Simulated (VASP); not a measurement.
Crystal: Os.

```xyz
4
Lattice="2.5528 -1.6872 0.0000 2.5528 1.6872 0.0000 0.0000 0.0000 6.8825" Properties=species:S:1:pos:R:3 pbc="T T T"
Os    2.5528   -1.1810    0.8052
Os    2.5528   -0.5062    4.2465
Os    2.5528    1.1810    6.0772
Os    2.5528    0.5062    2.6360
```

```yaml
Program: VASP 6.6.1
Task: relaxation of cell and atoms
Functional: PBE
Potentials_or_basis: VASP PAW PBE potentials, release 64 (Os)
Cutoff: 600 eV
k_mesh: 6 × 6 × 4
Occupations: gaussian, width 0.1 eV
Spin: no spin polarisation
```

At the start: pressure 81.2 GPa; volume 14.82 Å³/atom.

Question: Where does the relaxation end?

Answer: Over 39 steps the energy falls by 3032.7 meV/atom and the volume is 14.35 Å³/atom (-3.2 %); space group Cmce (No. 64, to 0.1 Å) before, Fm-3m (No. 225, to 0.1 Å).

Step by step:
```tsv
step	energy change (eV)	largest force (eV/Å)	pressure (GPa)	volume (Å³)
1	0.0000	16.0817	81.23	59.29
2	-1.0603	1.3024	-13.23	135.28
3	-2.9153	1.6984	-16.94	131.17
4	-3.0685	1.7962	-17.75	126.98
5	-4.9628	0.0417	-20.49	90.87
6	-6.3121	2.0481	-9.63	74.47
7	-6.2040	3.1581	10.92	66.72
8	-6.3772	2.5274	-4.09	71.88
9	-10.0363	0.5180	-32.64	70.40
10	-10.1536	0.5603	-33.01	70.35
11	-9.9183	4.2328	40.81	55.97
12	-11.0797	1.9529	-9.14	63.14
13	-11.0827	2.0476	-7.26	62.75
14	-11.6243	1.6048	-0.21	60.04
15	-11.7700	1.1185	9.49	57.83
16	-11.8146	0.4671	-8.52	59.91
17	-11.8494	0.3639	-1.55	59.01
18	-11.8735	0.3873	-0.57	58.72
19	-11.8944	0.4655	1.86	58.10
20	-11.9124	0.4778	0.68	58.17
21	-11.9521	0.4535	-2.55	58.36
22	-11.9850	0.3457	-7.56	58.75
23	-11.9943	0.3319	-7.24	58.67
24	-12.0209	0.2835	-6.21	58.44
25	-12.0607	0.1291	-3.70	57.97
26	-12.0162	0.5709	3.67	57.05
27	-12.0684	0.0562	-2.28	57.76
28	-12.0690	0.0719	-1.72	57.68
29	-12.0814	0.0591	-1.36	57.61
30	-12.1095	0.0546	-0.16	57.42
31	-12.1246	0.1303	2.64	57.01
32	-12.1262	0.1095	1.93	57.11
33	-12.1286	0.1020	0.30	57.34
34	-12.1288	0.0987	-0.44	57.45
35	-12.1288	0.0993	-0.36	57.44
36	-12.1293	0.0898	-0.25	57.42
37	-12.1302	0.0624	0.06	57.37
38	-12.1303	0.0505	0.22	57.35
39	-12.1307	0.0329	-0.06	57.39
```

Final structure:
```
Os
1.0
     1.93789   -1.93301    0.00000
     1.93789    1.93301    0.00000
     0.00000    0.00000    7.66080
Os
4
Direct
  0.75092 0.24908 0.12512
  0.74908 0.25092 0.62512
  0.24908 0.75092 0.87488
  0.25092 0.74908 0.37488
```

Caveat: the k points lie up to 0.38 Å⁻¹ apart in the final cell; the highest band isn't always empty, so the run may have too few bands.

Time and hardware: the PBE cell relaxation behind this (4 atoms in its input) took 25 min (wall time) on one MPI rank of Intel Xeon Platinum 8488C (Sapphire Rapids). The command was `mpirun -np 1 vasp_std > vasp.out`. The host was shared, so the time is rough.

Follow-up:

The output of the VASP run above holds a warning:

```
Your highest band is occupied at some k-points! Unless you are
performing a calculation for an insulator or semiconductor, without
unoccupied bands, you have included TOO FEW BANDS!! Please increase
the parameter NBANDS in file INCAR to ensure that the highest band
is unoccupied at all k-points. It is always recommended to include
a few unoccupied bands to accelerate the convergence of
molecular-dynamics runs (even for insulators or semiconductors),
since the presence of unoccupied bands improves wavefunction
prediction and helps to suppress 'band-crossings'.
```

With 20 bands the highest one wasn't always empty. A run without an empty band can't tell whether further states should be occupied, and if they should, its results are off.

So the calculation was run again with this line in the INCAR, all else as before:

```
NBANDS = 28
```

The warning no longer appears.

|  | first run | second run |
| --- | --- | --- |
| relaxed volume per atom (Å³) | 14.35 | 14.35 |
| relaxed length of the third cell vector (Å) | 7.661 | 7.661 |

Here the values hardly move, which could only be known by checking.

Both runs used VASP 6.6.1, the later one in a build with local bug fixes. The second took 14 min on one core of an Intel Xeon 6975P-C, on a shared host.
